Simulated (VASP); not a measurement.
# Si (Fd-3m) in VASP: dielectric tensor with HSE06

Aim: the dielectric tensor of Si with HSE06.

Everything below comes from runs of VASP 6.6.1. Logs are shortened: lines on timing, memory, paths and dates and some standing lists are left out, and cuts for length are marked.

### Step 1. The crystal as given

Symmetry: Fd-3m, No. 227, cubic system. The conventional cell has a = 5.435 Å, b = 5.435 Å, c = 5.435 Å, α = 90.00°, β = 90.00°, γ = 90.00°. Si (site symmetry -43m) is surrounded by 4 Si at 2.35 Å.

### Step 2. Dielectric tensor, HSE06

POSCAR

```
Si
1.0
    0.0000000000      2.7176300000      2.7176300000
    2.7176300000      0.0000000000      2.7176300000
    2.7176300000      2.7176300000      0.0000000000
Si
2
Direct
    0.5000000000      0.5000000000      0.5000000000
    0.7500000000      0.7500000000      0.7500000000
```

INCAR.step1

```
PREC     = Accurate       # precision mode
ENCUT    = 520            # plane-wave cutoff, eV
ISMEAR   = 0              # smearing method
SIGMA    = 0.02           # smearing width, eV
LREAL    = False          # projectors in reciprocal space
LASPH    = True           # aspherical terms in the spheres
NELM     = 60             # most SCF steps
ALGO     = Normal         # electronic algorithm
ISIF     = 2              # what is computed and relaxed
LWAVE    = True           # write WAVECAR
LCHARG   = False          # write CHGCAR
GGA      = PE             # functional
EDIFF    = 1E-5           # SCF threshold, eV
```

INCAR.step2

```
PREC     = Accurate       # precision mode
ENCUT    = 520            # plane-wave cutoff, eV
EDIFF    = 1E-8           # SCF threshold, eV
ISMEAR   = 0              # smearing method
SIGMA    = 0.02           # smearing width, eV
LREAL    = False          # projectors in reciprocal space
LASPH    = True           # aspherical terms in the spheres
NELM     = 60             # most SCF steps
ALGO     = Normal         # electronic algorithm
ISIF     = 2              # what is computed and relaxed
LWAVE    = False          # write WAVECAR
LCHARG   = False          # write CHGCAR
GGA      = PE             # functional
LHFCALC  = True           # exact exchange
HFSCREEN = 0.2            # screening, 1/A
PRECFOCK = Fast         
LCALCEPS = True         
ISTART   = 1
```

KPOINTS

```
Automatic mesh
0
Gamma
  6 6 6
```

Potentials or basis: VASP PAW PBE potentials, release 64 (Si).

Started as:

```console
> cat potpaw_PBE.64/Si/POTCAR > POTCAR
> cp INCAR.step1 INCAR
> mpirun -np 1 vasp_std > vasp.out
> cp INCAR.step2 INCAR
> mpirun -np 1 vasp_std > vasp.out
```

OUTCAR:

```text
PREC = Accurate
   ENCUT = 520
   EDIFF = 1E-8
   ISMEAR = 0
   LREAL = False
   LASPH = True
   NELM = 60
   ISIF = 2
   GGA = PE
   LHFCALC = True
   HFSCREEN = 0.2
   PRECFOCK = Fast
   ISTART = 1

 ion  position               nearest neighbor table
   1  0.500  0.500  0.500-   2 2.35   2 2.35   2 2.35   2 2.35
   2  0.750  0.750  0.750-   1 2.35   1 2.35   1 2.35   1 2.35

  LATTYP: Found a face centered cubic cell.
 ALAT       =     5.4352600000

  Lattice vectors:

 A1 = (   0.0000000000,   2.7176300000,   2.7176300000)
 A2 = (   2.7176300000,   0.0000000000,   2.7176300000)
 A3 = (   2.7176300000,   2.7176300000,   0.0000000000)

Analysis of symmetry for initial positions (statically):
=====================================================================
 Subroutine PRICEL returns:
 Original cell was already a primitive cell.

 Routine SETGRP: Setting up the symmetry group for a
 face centered cubic supercell.

 Subroutine GETGRP returns: Found 48 space group operations
 (whereof 24 operations were pure point group operations)
 out of a pool of 48 trial point group operations.

The static configuration has the point symmetry T_d .
 The point group associated with its full space group is O_h .

Analysis of symmetry for dynamics (positions and initial velocities):
=====================================================================
 Subroutine PRICEL returns:
 Original cell was already a primitive cell.

 Routine SETGRP: Setting up the symmetry group for a
 face centered cubic supercell.

 Subroutine GETGRP returns: Found 48 space group operations
 (whereof 24 operations were pure point group operations)
 out of a pool of 48 trial point group operations.

The dynamic configuration has the point symmetry T_d .
 The point group associated with its full space group is O_h .

 Subroutine INISYM returns: Found 48 space group operations
 (whereof 24 operations are pure point group operations),
 and found     1 'primitive' translations

----------------------------------------------------------------------------------------

                                     Primitive cell

  volume of cell :      40.1422

  direct lattice vectors                    reciprocal lattice vectors
     0.000000000  2.717630000  2.717630000    -0.183983839  0.183983839  0.183983839
     2.717630000  0.000000000  2.717630000     0.183983839 -0.183983839  0.183983839
     2.717630000  2.717630000  0.000000000     0.183983839  0.183983839 -0.183983839

  length of vectors
     3.843309204  3.843309204  3.843309204     0.318669357  0.318669357  0.318669357

  position of ions in fractional coordinates (direct lattice)
     0.500000000  0.500000000  0.500000000
     0.750000000  0.750000000  0.750000000

  ion indices of the primitive-cell ions
   primitive index   ion index
                 1           1
                 2           2

----------------------------------------------------------------------------------------

 KPOINTS: Automatic mesh

Automatic generation of k-mesh.
 Grid dimensions read from file:
 generate k-points for:    6    6    6

 Generating k-lattice:

  Cartesian coordinates                     Fractional coordinates (reciprocal lattice)
    -0.030663973  0.030663973  0.030663973     0.166666667  0.000000000  0.000000000
     0.030663973 -0.030663973  0.030663973     0.000000000  0.166666667  0.000000000
     0.030663973  0.030663973 -0.030663973     0.000000000  0.000000000  0.166666667

  Length of vectors
     0.053111559  0.053111559  0.053111559

  Shift w.r.t. Gamma in fractional coordinates (k-lattice)
     0.000000000  0.000000000  0.000000000

 Subroutine IBZKPT returns following result:
 ===========================================

 Found     16 irreducible k-points:

[... 33 lines left out ...]
   LASPH  =      T    aspherical Exc in radial PAW
   ENCUT  =  520.0 eV  38.22 Ry    6.18 a.u.   7.15  7.15  7.15*2*pi/ulx,y,z
   NELM   =     60;   NELMIN=  2; NELMDL=  0     # of ELM steps
   EDIFF  = 0.1E-07   stopping-criterion for ELM
   LREAL  =      F    real-space projection
   EDIFFG = 0.1E-06   stopping-criterion for IOM
   NSW    =      0    number of steps for IOM
   IBRION =     -1    ionic relax: 0-MD 1-quasi-New 2-CG
   NFREE  =      0    steps in history (QN), initial steepest desc. (CG)
   ISIF   =      2    stress and relaxation
   ISYM   =      3    0-nonsym 1-usesym 2-fastsym
   POTIM  = 0.5000    time-step for ionic-motion
   TEBEG  =    0.0;   TEEND  =   0.0 temperature during run
   PSTRESS=    0.0 pullay stress
   NELECT =       8.0000    total number of electrons
   NUPDOWN=      -1.0000    fix difference up-down
   EMIN   =  10.00;   EMAX   =-10.00  energy-range for DOS
   EFERMI =   0.00;   METHOD = LEGACY
   ISMEAR =     0;   SIGMA  =   0.02  broadening in eV -4-tet -1-fermi 0-gaus
   EFERMI_NEDOS =   21; number of points for ismear=-14 and -15
   IALGO  =     38    algorithm
   IMIX   =      1    mixing-type and parameters
     AMIX     =   0.40;   BMIX     =  1.00
     AMIX_MAG =   1.60;   BMIX_MAG =  1.00
  volume/ion in A,a.u.               =      20.07       135.45
  Fermi-wavevector in a.u.,A,eV,Ry     =   0.956249  1.807049 12.441342  0.914413
  Thomas-Fermi vector in A             =   2.085160
   LORBIT       =      0    0 simple, 1 ext, 2 COOP (PROOUT), +10 PAW based schemes
   GGA     = PE    functional components
   LHFCALC =     T    Hartree Fock is set to
   PRECFOCK=fast      Normal, Fast or Accurate (Low or Medium for compatibility)
   ENCUT4O =  -1.0   cutoff for four orbital integrals eV
   NKREDX  =     1    reduce k-point grid by
   NKREDY  =     1    reduce k-point grid by
   NKREDZ  =     1    reduce k-point grid by
   AEXX    =    0.2500 exact exchange contribution
   HFSCREEN=    0.2000 screening length (either q_TF or 0.3 A-1)
   HFSCREENC=   0.2000 screening length for correlation (either q_TF or 0.3 A-1)
   ENCUTFOCK=  -1.0 apply spherical cutoff to Coloumb kernel
   IVDW    =     0    specifies the selected vdW correction
   LEPSILON=     F    determine dielectric tensor
   LRPA    =     F    only Hartree local field effects (RPA)
   LRPA       =     F
 non-spin polarized calculation
 Gauss-broadening in eV      SIGMA  =   0.02
  energy-cutoff  :      520.00
  volume of cell :       40.14
 maximum number of plane-waves:      1106
 NGX is ok and might be reduce to    30
  NGX = 16; NGY = 16; NGZ = 16

 Total electronic dipole moment: p[elc]=(    -0.00000     0.00000     0.00000 ) |e| Angst

 number of electron       8.0000000 magnetization

 Free energy of the ion-electron system (eV)
  ---------------------------------------------------
  ext. energy  EPLUGINS =         0.00000000
  ---------------------------------------------------
  free energy    TOTEN  =       -12.56781359 eV

  energy without entropy =      -12.56781359  energy(sigma->0) =      -12.56781359

 E-fermi :   5.5272     XC(G=0):  -7.8272

 val. band max:        5.4414722319   @ k =   0.0000   0.0000   0.0000
 cond. band min:   10000.0000000000   @ k =   0.0000   0.0000   0.0000
 fundamental gap:   9994.5585277681
 Fermi energy:         5.5272269113

 k-point     1 :       0.0000    0.0000    0.0000
  band No.  band energies     occupation
      1      -7.8367      2.00000
      2       5.4414      2.00000
      3       5.4414      2.00000
      4       5.4415      2.00000
      5   10000.0000      0.00000
      6   10000.0000      0.00000
      7   10000.0000      0.00000
      8   10000.0000      0.00000
[... 243 lines left out ...]
 k-point    24 :       0.0000    0.3333    0.1667
  band No.  band energies     occupation
      1      -6.3967      2.00000
      2       0.5771      2.00000
      3       3.3201      2.00000
      4       3.5510      2.00000
      5   10000.0000      0.00000
      6   10000.0000      0.00000
      7   10000.0000      0.00000
      8   10000.0000      0.00000

 [... further k-points ...]

------------------------ aborting loop because EDIFF is reached ----------------------------------------

            Ionic dipole moment: p[ion]=(   -16.30578   -16.30578   -16.30578 ) |e| Angst

 Total electronic dipole moment: p[elc]=(     0.00004     0.00004     0.02172 ) |e| Angst

 MACROSCOPIC STATIC DIELECTRIC TENSOR (including local field effects)
 ------------------------------------------------------
          10.790793     0.000000    -0.000000
          -0.000000    10.790793    -0.000000
           0.000000     0.000000    10.790793
 ------------------------------------------------------

 PIEZOELECTRIC TENSOR (including local field effects) (e Angst)
          XX          YY          ZZ          XY          YZ          ZX
  --------------------------------------------------------------------------------
  x    -0.00000    -0.00000    -0.00000    -0.00000    -0.00000     0.00000
  y     0.00000    -0.00000     0.00000    -0.00000     0.00000     0.00000
  z     0.00000     0.00000     0.00000     0.00000     0.00000    -0.00000

 PIEZOELECTRIC TENSOR (including local field effects) (C/m^2)
          XX          YY          ZZ          XY          YZ          ZX
  --------------------------------------------------------------------------------
  x    -0.00000    -0.00000    -0.00000    -0.00000    -0.00000     0.00000
  y     0.00000    -0.00000     0.00000    -0.00000     0.00000     0.00000
  z     0.00000     0.00000     0.00000     0.00000     0.00000    -0.00000

 BORN EFFECTIVE CHARGES (including local field effects) (in |e|, cummulative output)
 ---------------------------------------------------------------------------------
 ion    1
    1    -0.00000    -0.00000    -0.00000
    2     0.00000     0.00000     0.00000
    3     0.00000     0.00000    -0.00000
 ion    2
    1     0.00000     0.00000     0.00000
    2     0.00000    -0.00000     0.00000
    3     0.00000     0.00000     0.00000

  FORCE on cell =-STRESS in cart. coord.  units (eV):
  Direction    XX          YY          ZZ          XY          YZ          ZX
  --------------------------------------------------------------------------------------
  -------------------------------------------------------------------------------------
  Total       -0.0119577     -0.0119577     -0.0119577     -0.0000000      0.0000000     -0.0000000
  in kB       -0.4772627     -0.4772627     -0.4772627     -0.0000000      0.0000000     -0.0000000
  external PRESSURE =      -0.4772627 kB  Pullay stress =       0.0000000 kB

 VOLUME and BASIS-vectors are now :
 -----------------------------------------------------------------------------
  energy-cutoff  :      520.00
  volume of cell :       40.14
      direct lattice vectors                 reciprocal lattice vectors
     0.000000000  2.717630000  2.717630000    -0.183983839  0.183983839  0.183983839
     2.717630000  0.000000000  2.717630000     0.183983839 -0.183983839  0.183983839
     2.717630000  2.717630000  0.000000000     0.183983839  0.183983839 -0.183983839

 POSITION                                       TOTAL-FORCE (eV/Angst)
 -----------------------------------------------------------------------------------
      2.71763      2.71763      2.71763        -0.000000     -0.000000     -0.000000
      4.07645      4.07645      4.07645         0.000000      0.000000      0.000000
 -----------------------------------------------------------------------------------
    total drift:                               -0.000000     -0.000000     -0.000000

  FREE ENERGIE OF THE ION-ELECTRON SYSTEM (eV)
  ---------------------------------------------------
  free  energy   TOTEN  =       -12.5678135889 eV

  energy  without entropy=      -12.5678135889  energy(sigma->0) =      -12.56781359
```

Wall time 44 min (1 thread of AMD EPYC 9R45 (Zen 5), shared host); peak memory 0.34 GiB.

What came out:

```yaml
Band_gap_on_the_k_mesh: 1.31 eV, indirect (least direct gap 3.34 eV)
Electronic_dielectric_tensor_diagonal: 10.79
Born_charges_mean_of_the_diagonal: Si +0.00 e
```

Levels at points of the mesh, in eV from the valence-band top:
| k point | band 1 | band 2 | band 3 | band 4 | band 5 | band 6 | band 7 | band 8 |
| --- | --- | --- | --- | --- | --- | --- | --- | --- |
| (0.00, 0.00, 0.00) | -13.28 | 0.00 | 0.00 | 0.00 | 3.34 | 3.34 | 3.34 | 4.31 |
| (0.50, 0.00, 0.00) | -10.69 | -7.71 | -1.31 | -1.31 | 2.25 | 4.16 | 4.16 | 8.64 |
| (0.50, 0.50, 0.00) | -8.67 | -8.67 | -3.13 | -3.13 | 1.31 | 1.31 | 11.49 | 11.49 |

Electronic dielectric tensor:
```
10.79  0.00  0.00
 0.00 10.79  0.00
 0.00  0.00 10.79
```

Born effective charge tensors (e):
atom 1, Si
```
0.00 0.00 0.00
0.00 0.00 0.00
0.00 0.00 0.00
```
atom 2, Si
```
0.00 0.00 0.00
0.00 0.00 0.00
0.00 0.00 0.00
```

Dipole moments of the cell (e·Å, modulo the quantum; the electronic one includes what the last applied field induces): ionic -16.306, -16.306, -16.306; electronic 0.000, 0.000, 0.022

Caveat: the PAW data sets were made with another functional, which shifts forces and pressure a little. A k mesh can miss the band edges.

Where the log of VASP gives a gap of about 10000 eV, its empty bands hold a placeholder energy. The results here don't use that gap.

Checking the settings:

There is a warning in the output of the VASP run above:

```
One or more components of EFIELD_PEAD are too large for comfort. In
all probability, you are too near to the onset of Zener tunneling.
Possible SOLUTIONS:
) Choose a smaller electric field.
) Use a less dense grid of k-points.
```

The finite field is too strong for this gap and k mesh. Near the onset of Zener tunnelling the polarised state is no longer stable, and the response needn't be linear. A weaker field also needs a tight EDIFF, as the signal shrinks with it.

So the calculation was run again with this line in the INCAR, all else as before:

```
EFIELD_PEAD = 0.002 0.002 0.002
```

The warning no longer appears.

|  | first run | second run |
| --- | --- | --- |
| electronic dielectric constant, mean of the diagonal | 10.79 | 10.89 |

Here the values hardly move, which could only be known by checking.

Both runs used VASP 6.6.1, the later one in a build with local bug fixes. The second took 20 min on one core of an Intel Xeon 6975P-C, on a shared host.
